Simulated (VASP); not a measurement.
**Cs: optical spectrum with TB-mBJ**

Cs:

```
Cs
1.0
    -2.75008    2.75008    4.09724
     2.75008   -2.75008    4.09724
     2.75008    2.75008   -4.09724
Cs
1
Cartesian
  0.0000 0.0000 0.0000
```

This isn't the form of Cs at room conditions, which is bcc.

```
Program                : VASP 6.6.1
Task                   : optical spectrum
Functional             : TB-mBJ
Potentials or basis    : VASP PAW PBE potentials, release 64 (Cs_sv)
Cutoff                 : 520 eV
k mesh                 : 5 × 5 × 5
Occupations            : fermi-dirac, width 0.05 eV
Spin                   : non-collinear spin, ferromagnetic start
Starting moments       : [[0.289, 0.289, 0.289]] μB
Further INCAR settings : ALGO = Normal; EDIFF = 1e-07; NBANDS = 57
```

```json
{"Band gap on the k mesh": "none (metal or under the smearing width)", "Net moment": "0.00 μB per cell", "Valence electrons inside the program's atomic spheres": "Cs 6.94"}
```

Levels at points of the mesh, in eV from the Fermi level:
| k point | band 4 | band 5 | band 6 | band 7 | band 8 | band 9 | band 10 | band 11 | band 12 | band 13 |
| --- | --- | --- | --- | --- | --- | --- | --- | --- | --- | --- |
| (0.00, 0.00, 0.00) | -11.43 | -11.43 | -11.43 | -11.43 | -11.43 | -1.59 | -1.59 | 1.93 | 1.93 | 2.09 |

Dielectric function (mean over the directions given):
```csv
energy (eV),real part,imaginary part
0.26,3.34,0.02
0.72,3.21,0.14
1.23,5.65,4.89
1.75,0.85,0.40
2.26,0.20,0.14
2.78,1.16,0.30
3.29,1.04,0.82
3.75,1.15,0.43
4.27,1.00,0.15
4.78,1.03,0.03
5.30,1.18,0.03
5.81,1.29,0.04
6.32,1.32,0.02
6.84,1.36,0.02
7.30,1.40,0.00
7.81,1.46,0.00
8.33,1.51,0.00
8.84,1.57,0.01
9.36,1.63,0.01
9.87,1.72,0.00
10.33,1.83,0.01
10.85,2.01,0.00
11.36,2.45,0.05
11.88,2.20,1.01
12.39,2.93,1.43
12.90,2.15,1.70
13.42,2.31,0.94
13.88,0.46,1.70
14.39,1.42,1.77
14.91,-0.79,4.23
15.42,0.61,1.27
15.94,-0.12,0.64
16.45,0.03,0.13
16.91,0.65,0.77
17.43,0.13,0.30
17.94,0.41,0.40
18.46,0.41,0.12
18.97,0.60,0.16
19.48,0.73,0.24
20.00,0.69,0.19
```

Moments on the atoms (μB; x, y, z):
```
Cs  0.00 0.00 0.00
```

It took 35 min on 1 thread of Intel(R) Xeon(R) Platinum 8488C (Sapphire Rapids), on a shared host, peak memory 1 GiB.

Caveat: spectra need much finer meshes, so this one isn't converged; independent-particle spectra lack excitons; the intraband (Drude) part of a metal's response may be missing. Spin-orbit coupling is left out, which matters for the levels of Cs.

Checking the settings:

The output of the VASP run above holds a warning:

```
You are using a small complex shift. This can yield unreliable
results when the Kramers-Kronig relation is used for systems with
spin-orbit interactions.
Please increase CSHIFT in the INCAR file.
```

CSHIFT = 0.05 is the broadening in the Kramers–Kronig transform that gives the real part of the dielectric function. A very small value can make that transform unreliable, so it is worth a check.

The run was repeated with this line in the INCAR, and nothing else changed:

```
CSHIFT = 0.1
```

The warning no longer appears.

|  | first run | second run |
| --- | --- | --- |
| real part of the dielectric function at zero frequency, mean of the diagonal | 3.21 | 3.20 |

The value at zero frequency hardly moves. The peaks, which a larger CSHIFT broadens, aren't compared here.

Both runs used VASP 6.6.1, the later one in a build with local bug fixes. The second took 46 min on one core of an Intel Xeon Platinum 8375C, on a shared host.

Command line:

```sh
cat potpaw_PBE.64/Cs_sv/POTCAR > POTCAR
cp INCAR.step1 INCAR
mpirun -np 1 vasp_ncl > vasp.out
cp INCAR.step2 INCAR
mpirun -np 1 vasp_ncl > vasp.out
```
